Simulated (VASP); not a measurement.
Runs of VASP 6.6.1 on CS3. The structure is that of space group Im-3m (No. 229), or close to it. The cells are those of the table. 

```csv
task,spin,cell,k mesh,cutoff (eV),gap on the mesh (eV),pressure (GPa),moment (μB),relaxed volume (Å³/atom)
single point,"collinear, ferromagnetic start","a = 4.100 Å, angles 109.5°, 4 atoms",4 × 4 × 4,520,none,-0.4,0.00,-
relaxation of cell and atoms,off,"relaxed from a = 4.100 Å, angles 109.5°, 4 atoms",6 × 6 × 6,600,none,-0.2,-,(a)
relaxation of cell and atoms,"collinear, ferromagnetic start","relaxed from a = 4.777 Å, angles 109.5°, 4 atoms",4 × 4 × 4,600,-,0.0,0.00,13.22
single point,off,"a = 4.112 Å, angles 109.5°, 4 atoms",14 × 14 × 14,520,none,-0.2,-,-
relaxation of cell and atoms,off,"relaxed from a = 4.105 Å, angles 109.5°, 4 atoms",14 × 14 × 14,600,-,-0.1,-,13.37
```

Alike in all rows: level PBE+D3(BJ); potentials or basis VASP PAW PBE potentials, release 64 (C, S); smearing gaussian 0.1 eV.

Fill in the values left out.

(a) 13.34.

Caveats: some runs use coarse meshes; pairwise dispersion overbinds metals, which lowers pressure and volume (some runs); the bands computed are all filled at some k points, so no gap is given (some runs); the volume moved by over 15 % at a fixed basis, so the end points are rough (some runs).

A gap of «none» marks levels without a gap at the run's occupations.

Wall time of the runs with 4 atoms in the input: PBE+D3(BJ) single point (2 runs), 11 to 29 s each; PBE+D3(BJ) cell relaxation (3 runs), 13 s to 1.9 min each. They ran on one MPI rank of Intel Xeon 6975P-C (Granite Rapids) or Intel Xeon Platinum 8375C (Ice Lake). Launch command: `mpirun -np 1 vasp_std > vasp.out`. This isn't a like-for-like benchmark. The hosts were shared with other jobs, which can slow a run.

A closer look at the VASP input:

There is a warning in the output of one of the VASP runs behind these results (CS3, PBE+D3(BJ), 4×4×4 mesh):

```
Your highest band is occupied at some k-points! Unless you are
performing a calculation for an insulator or semiconductor, without
unoccupied bands, you have included TOO FEW BANDS!! Please increase
the parameter NBANDS in file INCAR to ensure that the highest band
is unoccupied at all k-points. It is always recommended to include
a few unoccupied bands to accelerate the convergence of
molecular-dynamics runs (even for insulators or semiconductors),
since the presence of unoccupied bands improves wavefunction
prediction and helps to suppress 'band-crossings'.
```

With 16 bands the highest one wasn't always empty. A run without an empty band can't tell whether further states should be occupied, and if they should, its results are off.

So the calculation was run again with this line in the INCAR, and nothing else changed:

```
NBANDS = 23
```

The warning no longer appears.

|  | first run | second run |
| --- | --- | --- |
| relaxed volume per atom (Å³) | 13.22 | 13.22 |

Here the values hardly move, which could only be known by checking.

Both runs used VASP 6.6.1, the later one in a build with local bug fixes. The second took 223 s on one core of an Intel Xeon Platinum 8375C, on a shared host.
